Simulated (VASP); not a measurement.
# CaMn2Bi2: how cutoff and mesh change the moments

How far do the magnetic moments of CaMn2Bi2 depend on cutoff and mesh? The starting structure is a computed structure from the Materials Project. The reference starts from ferromagnetic moments.

Method: Kohn-Sham DFT with plane waves and PAW; PBEsol, in VASP 6.6.1.

## (1) The structure

Symmetry: P-3m1, No. 164, trigonal system. Conventional cell: a = 4.626 Å, b = 4.626 Å, c = 7.729 Å, α = 90.00°, β = 90.00°, γ = 120.00°. Bi has 4 Mn at 2.86 to 2.87 Å and 3 Ca at 3.29 Å nearest. Mn has 4 Bi at 2.86 to 2.87 Å nearest. Ca has 6 Bi at 3.29 Å nearest. Farther neighbours are not listed.

## (2) Reference run

INCAR reads:

```
SYSTEM = CaMn2Bi2
PREC = Accurate
ENCUT = 400
EDIFF = 1E-06
NELM = 150
ISMEAR = 1
SIGMA = 0.1
LREAL = .FALSE.
ALGO = Normal
GGA = PS
NBANDS = 43
ISPIN = 2
MAGMOM = 0 0 4 4 0
LMAXMIX = 4
LORBIT = 11
LWAVE = .FALSE.
LCHARG = .FALSE.
KPAR = 4
```

POSCAR reads:

```
CaMn2Bi2
1.0
    4.6263818529      0.0000000000      0.0000000000
   -2.3131909265      4.0065642123      0.0000000000
    0.0000000000      0.0000000000      7.7287920000
Bi Mn Ca
2 2 1
Direct
    0.3333333333      0.6666666667      0.7511910000
    0.6666666667      0.3333333333      0.2488090000
    0.3333333333      0.6666666667      0.3792650000
    0.6666666667      0.3333333333      0.6207350000
    0.0000000000      0.0000000000      0.0000000000
```

KPOINTS reads:

```
Automatic mesh
0
Gamma
8 8 4
0 0 0
```

Potentials, in the order of the species: Bi_d, Mn_pv and Ca_sv (PBE family, release 64).

Run with:

```bash
mpirun -np 4 vasp_std
```

Output:

```text
[banner, memory and clock lines left out]
running    4 mpi-ranks, on    1 nodes
 distrk:  each k-point on    1 cores,    4 groups
 distr:  one band on    1 cores,    1 groups

 POSCAR found type information on POSCAR BiMnCa
 POSCAR found :  3 types and       5 ions
|                                                                             |
|               ----> ADVICE to this user running VASP <----                  |
|                                                                             |
|     You enforced a specific xc type in the INCAR file but a different       |
|     [... a line on the potential file left out ...]
|     I HOPE YOU KNOW WHAT YOU ARE DOING!                                     |
|                                                                             |

 LDA part: xc-table for (Slater+PW92), standard interpolation
 POSCAR, INCAR and KPOINTS ok, starting setup
 FFT: planning ... GRIDC
 FFT: planning ... GRID_SOFT
 FFT: planning ... GRID
 WAVECAR not read
 entering main loop
       N       E                     dE             d eps       ncg     rms          rms(c)
DAV:   1     0.720763317892E+03    0.72076E+03   -0.31444E+04  6068   0.151E+03
DAV:   2     0.352444364427E+02   -0.68552E+03   -0.66758E+03  6048   0.474E+02
DAV:   3    -0.283160358276E+02   -0.63560E+02   -0.61782E+02  6999   0.161E+02
DAV:   4    -0.317041245409E+02   -0.33881E+01   -0.33458E+01  9098   0.354E+01
DAV:   5    -0.318988564569E+02   -0.19473E+00   -0.19400E+00  9780   0.658E+00    0.133E+01
DAV:   6    -0.333300389693E+02   -0.14312E+01   -0.51677E+01  7632   0.382E+01    0.267E+01
DAV:   7    -0.291927242043E+02    0.41373E+01   -0.18992E+01  7153   0.274E+01    0.812E+00
DAV:   8    -0.295001612870E+02   -0.30744E+00   -0.14193E+00  7330   0.505E+00    0.501E+00
DAV:   9    -0.293531453556E+02    0.14702E+00   -0.13241E+00  7336   0.919E+00    0.348E+00
DAV:  10    -0.294380897496E+02   -0.84944E-01   -0.22364E-01  7155   0.274E+00    0.203E+00
DAV:  11    -0.294504286947E+02   -0.12339E-01   -0.59961E-02  7613   0.172E+00    0.491E-01
DAV:  12    -0.294519555770E+02   -0.15269E-02   -0.88443E-03  8546   0.406E-01    0.216E-01
DAV:  13    -0.294520271617E+02   -0.71585E-04   -0.12964E-03  7170   0.206E-01    0.630E-02
DAV:  14    -0.294520705470E+02   -0.43385E-04   -0.23530E-04  8612   0.110E-01    0.351E-02
DAV:  15    -0.294520835258E+02   -0.12979E-04   -0.24487E-05  8667   0.303E-02    0.152E-02
DAV:  16    -0.294520853797E+02   -0.18539E-05   -0.55240E-06  6428   0.160E-02    0.486E-03
DAV:  17    -0.294520850340E+02    0.34574E-06   -0.88621E-07  3964   0.604E-03
   1 F= -.29452085E+02 E0= -.29452585E+02  d E =0.150013E-02  mag=     9.1993
```

Run time: 2.1 min. Hardware: 4 MPI ranks of Intel Xeon Platinum 8488C (Sapphire Rapids), shared host; peak memory 1.5 GiB.

Lines that name or quote the potential files are left out of all logs, and their timing lines are given in words.

OUTCAR, selected parts (step 2):

```text
ion  position               nearest neighbor table
   1  0.333  0.667  0.751-   4 2.86   4 2.86   4 2.86   3 2.87   5 3.29   5 3.29   5 3.29
   2  0.667  0.333  0.249-   3 2.86   3 2.86   3 2.86   4 2.87   5 3.29   5 3.29   5 3.29
   3  0.333  0.667  0.379-   2 2.86   2 2.86   2 2.86   1 2.87
   4  0.667  0.333  0.621-   1 2.86   1 2.86   1 2.86   2 2.87
   5  0.000  0.000  0.000-   1 3.29   2 3.29   2 3.29   1 3.29   2 3.29   1 3.29

  LATTYP: Found a hexagonal cell.
 ALAT       =     4.6263818529
 C/A-ratio  =     1.6705910246

 Subroutine GETGRP returns: Found 12 space group operations
 (whereof 12 operations were pure point group operations)

The static configuration has the point symmetry D_3d.

 Found     35 irreducible k-points:

   k-points           NKPTS =     35   k-points in BZ     NKDIM =     35   number of bands    NBANDS=     43

   dimension x,y,z NGX =    30 NGY =   30 NGZ =   50
   dimension x,y,z NGXF=    60 NGYF=   60 NGZF=  100

   ENCUT  =  400.0 eV  29.40 Ry    5.42 a.u.   7.54  7.54 12.60*2*pi/ulx,y,z

   NELECT =      66.0000    total number of electrons

 k-points in reciprocal lattice and weights: Automatic mesh
   0.00000000  0.00000000  0.00000000       0.004
   0.12500000 -0.00000000  0.00000000       0.023
   0.25000000 -0.00000000  0.00000000       0.023
   0.37500000  0.00000000  0.00000000       0.023
   0.50000000 -0.00000000  0.00000000       0.012
   0.12500000  0.12500000  0.00000000       0.023
   0.25000000  0.12500000  0.00000000       0.047
   0.37500000  0.12500000  0.00000000       0.047
   0.25000000  0.25000000  0.00000000       0.023
[...]
0.25000000  0.25000000  0.50000000       0.023
   0.37500000  0.25000000  0.50000000       0.023

 average (electrostatic) potential at core
       1-104.9811       2-104.9811       3 -69.8723       4 -69.8723       5 -45.1820

 E-fermi :   5.0533

 spin component 1
 k-point     1 :       0.0000    0.0000    0.0000
  band No.  band energies     occupation
    ...
     31       2.2773      1.00000
     32       2.3551      1.00000
     33       2.3551      1.00000
     34       4.7522      1.00009
     35       4.7522      1.00009
     36       5.6013     -0.00000
     37       5.7196     -0.00000
     38       6.2192     -0.00000
     39       6.2192     -0.00000
     40       6.6241     -0.00000
    ...

 k-point     2 :       0.1250   -0.0000    0.0000
  band No.  band energies     occupation
    ...
     32       2.3427      1.00000
     33       2.3684      1.00000
     34       3.9240      1.00000
     35       4.5964      1.00000
     36       4.6264      1.00000
     37       5.7691     -0.00000
     38       5.8207     -0.00000
     39       6.5561     -0.00000
     40       6.9190     -0.00000
     41       7.3894      0.00000
    ...

 k-point     3 :       0.2500   -0.0000    0.0000
  band No.  band energies     occupation
    ...
     33       2.3500      1.00000
     34       2.9856      1.00000
     35       3.6003      1.00000
     36       4.1956      1.00000
     37       4.9899      0.93431
     38       5.2853     -0.00249
     39       6.8321     -0.00000
     40       6.9440     -0.00000
     41       8.0150      0.00000
     42       8.0859      0.00000
    ...

 k-point     4 :       0.3750    0.0000    0.0000
  band No.  band energies     occupation
    ...
     34       2.6578      1.00000
     35       3.0150      1.00000
     36       3.7500      1.00000
     37       4.1344      1.00000
     38       4.9514      1.02691
     39       6.5372     -0.00000
     40       7.3157      0.00000
     41       8.0857      0.00000
     42       8.2745      0.00000
     43       8.4163      0.00000

 k-point     5 :       0.5000   -0.0000    0.0000
  band No.  band energies     occupation
    ...
     34       2.7305      1.00000
     35       2.9485      1.00000
     36       3.5390      1.00000
     37       3.6024      1.00000
     38       4.8429      1.00565
     39       6.4081     -0.00000
     40       7.5041      0.00000
     41       7.8256      0.00000
     42       8.4689      0.00000
     43       8.4843      0.00000

 k-point     6 :       0.1250    0.1250    0.0000
  band No.  band energies     occupation
    ...
     33       2.3685      1.00000
     34       3.2402      1.00000
     35       3.8024      1.00000
     36       4.2249      1.00000
     37       5.0293      0.69636
     38       5.5712     -0.00000
     39       6.7783     -0.00000
     40       7.4552      0.00000
     41       7.6607      0.00000
     42       7.9542      0.00000
    ...

  Total       -2.3616040     -2.3616040     -2.4044800      0.0000000      0.0000000      0.0000000
  in kB      -26.4114629    -26.4114629    -26.8909748      0.0000000      0.0000000      0.0000000
  external PRESSURE =     -26.5713002 kB  Pullay stress =       0.0000000 kB

  energy-cutoff  :      400.00
  volume of cell :      143.26
      direct lattice vectors                 reciprocal lattice vectors
     4.626381853  0.000000000  0.000000000     0.216151635  0.124795204  0.000000000
    -2.313190926  4.006564212  0.000000000     0.000000000  0.249590409  0.000000000
     0.000000000  0.000000000  7.728792000     0.000000000  0.000000000  0.129386326

 POSITION                                       TOTAL-FORCE (eV/Angst)
 -----------------------------------------------------------------------------------
     -0.00000      2.67104      5.80580         0.000000      0.000000     -0.154210
      2.31319      1.33552      1.92299        -0.000000     -0.000000      0.154210
     -0.00000      2.67104      2.93126         0.000000     -0.000000      0.024727
      2.31319      1.33552      4.79753        -0.000000      0.000000     -0.024727
      0.00000      0.00000      0.00000         0.000000      0.000000      0.000000
 -----------------------------------------------------------------------------------
    total drift:                               -0.000000      0.000000     -0.000000

  FREE ENERGIE OF THE ION-ELECTRON SYSTEM (eV)
  ---------------------------------------------------
  free  energy   TOTEN  =       -29.4520850340 eV

  energy  without entropy=      -29.4535851667  energy(sigma->0) =      -29.45258508

 total charge
# of ion       s       p       d       tot
------------------------------------------
    1        1.429   1.681   9.892  13.002
    2        1.429   1.681   9.892  13.002
    3        0.268   6.169   4.915  11.352
    4        0.268   6.169   4.915  11.352
    5        2.037   5.834   0.237   8.108
--------------------------------------------------
tot          5.431  21.533  29.853  56.817

 magnetization (x)
# of ion       s       p       d       tot
------------------------------------------
    1        0.008  -0.038   0.015  -0.015
    2        0.008  -0.038   0.015  -0.015
    3        0.048   0.045   4.027   4.120
    4        0.048   0.045   4.027   4.120
    5        0.005   0.001   0.042   0.049
--------------------------------------------------
tot          0.118   0.015   8.126   8.258

[... 6 further parts left out ...]
```

Another run with the same input but another start ends lower by 99 meV an atom, with moments of up to 4.0 μB that cancel in the cell; so the state that PBEsol gives here isn't the lowest.

Experiment finds antiferromagnetic order in this phase (below 150 K, arxiv:1907.07203), so this ferromagnetic run describes another state. The run shows no gap at this level; if that holds and bands cross the Fermi level widely, this k-mesh is coarse for it. The PAW data sets were made with PBE, which is usual practice but a small mismatch for other functionals. At this level the cell is under a tension of 2.7 GPa, so at these settings it is away from equilibrium.

Reference: the moments inside the Mn spheres have a mean size of 4.12 μB, and the cell carries 9.20 μB, with no gap.

## (3) Run with a 4×4×2 mesh

Against step 2 the input has a 4×4×2 mesh.

INCAR is that of step 2.

POSCAR is that of step 2.

KPOINTS reads:

```
Automatic mesh
0
Gamma
4 4 2
0 0 0
```

Run with:

```bash
mpirun -np 4 vasp_std
```

Output:

```text
[banner, memory and clock lines left out]
running    4 mpi-ranks, on    1 nodes
[...]
[... a notice as in an earlier step ...]

 LDA part: xc-table for (Slater+PW92), standard interpolation
 POSCAR, INCAR and KPOINTS ok, starting setup
[...]
entering main loop
       N       E                     dE             d eps       ncg     rms          rms(c)
DAV:   1     0.715884340601E+03    0.71588E+03   -0.31707E+04  1408   0.150E+03
DAV:   2     0.345738570240E+02   -0.68131E+03   -0.66427E+03  1376   0.472E+02
DAV:   3    -0.282708895138E+02   -0.62845E+02   -0.60927E+02  1617   0.159E+02
DAV:   4    -0.316443076661E+02   -0.33734E+01   -0.33211E+01  2136   0.353E+01
[...]
DAV:  15    -0.294094289717E+02   -0.29004E-05   -0.39304E-05  1714   0.427E-02    0.126E-02
DAV:  16    -0.294094304436E+02   -0.14720E-05   -0.69816E-06  1469   0.162E-02    0.722E-03
DAV:  17    -0.294094303360E+02    0.10767E-06   -0.17228E-06  1132   0.936E-03
   1 F= -.29409430E+02 E0= -.29411481E+02  d E =0.615145E-02  mag=     8.9766
```

Run time: 51 s. Hardware: 4 MPI ranks; peak memory 1 GiB; 2.7 min of CPU time.

Parts of OUTCAR (step 3):

```text
  Total       -3.0283914     -3.0283914     -2.1618637      0.0000000      0.0000000     -0.0000000
  in kB      -33.8686108    -33.8686108    -24.1776284      0.0000000      0.0000000     -0.0000000
  external PRESSURE =     -30.6382833 kB  Pullay stress =       0.0000000 kB

 POSITION                                       TOTAL-FORCE (eV/Angst)
 -----------------------------------------------------------------------------------
     -0.00000      2.67104      5.80580        -0.000000      0.000000     -0.211486
      2.31319      1.33552      1.92299         0.000000     -0.000000      0.211486
     -0.00000      2.67104      2.93126         0.000000      0.000000      0.074173
      2.31319      1.33552      4.79753         0.000000     -0.000000     -0.074173
      0.00000      0.00000      0.00000         0.000000      0.000000      0.000000
 -----------------------------------------------------------------------------------
    total drift:                               -0.000000      0.000000      0.000000

  FREE ENERGIE OF THE ION-ELECTRON SYSTEM (eV)
  ---------------------------------------------------
  free  energy   TOTEN  =       -29.4094303360 eV

  energy  without entropy=      -29.4155817811  energy(sigma->0) =      -29.41148082

 magnetization (x)
# of ion       s       p       d       tot
------------------------------------------
    1        0.005  -0.050   0.014  -0.031
    2        0.005  -0.050   0.014  -0.031
    3        0.046   0.043   3.982   4.071
    4        0.046   0.043   3.982   4.071
    5        0.004   0.001   0.035   0.040
--------------------------------------------------
tot          0.107  -0.014   8.026   8.119

[... 1 part as in an earlier step ...]

[... 2 further parts left out ...]
[key lines of the parts left out:]
E-fermi :   5.1172
```

A 4×4×2 mesh: the moments inside the Mn spheres have a mean size of 4.07 μB, and the cell carries 8.98 μB, with no gap.

## (4) Run with a 10×10×6 mesh

Against step 2 the input has a 10×10×6 mesh.

INCAR is that of step 3.

POSCAR is that of step 3.

KPOINTS reads:

```
Automatic mesh
0
Gamma
10 10 6
0 0 0
```

Run with:

```bash
mpirun -np 4 vasp_std
```

Output:

```text
[... set-up lines as in an earlier step ...]
 entering main loop
       N       E                     dE             d eps       ncg     rms          rms(c)
DAV:   1     0.718704168301E+03    0.71870E+03   -0.31480E+04 12568   0.150E+03
DAV:   2     0.350080223018E+02   -0.68370E+03   -0.66491E+03 12452   0.472E+02
DAV:   3    -0.282291235712E+02   -0.63237E+02   -0.61430E+02 14257   0.161E+02
DAV:   4    -0.316991264403E+02   -0.34700E+01   -0.34211E+01 18896   0.357E+01
[...]
DAV:  15    -0.294545277591E+02   -0.13141E-04   -0.24282E-05 16983   0.304E-02    0.152E-02
DAV:  16    -0.294545297167E+02   -0.19575E-05   -0.53334E-06 12626   0.144E-02    0.444E-03
DAV:  17    -0.294545294440E+02    0.27270E-06   -0.73662E-07  8221   0.533E-03
   1 F= -.29454529E+02 E0= -.29454948E+02  d E =0.125621E-02  mag=     9.2138
```

Run time: 4.7 min. Hardware: 4 MPI ranks; peak memory 2.2 GiB; 17 min of CPU time.

[end of part 1 of 2]

[Lines on the potential files, build, host, timing and source positions are cut from VASP's logs without a mark.]

[Logs are printed without paths, hosts, clocks, repeated set-up lines and the standing remarks that a program may print on its own settings, such as how far it seeks lower states.]

[Hosts, paths, dates, database ids (printed as entryN), source tags and the programs' standing remarks are cut or masked in the printed files.]
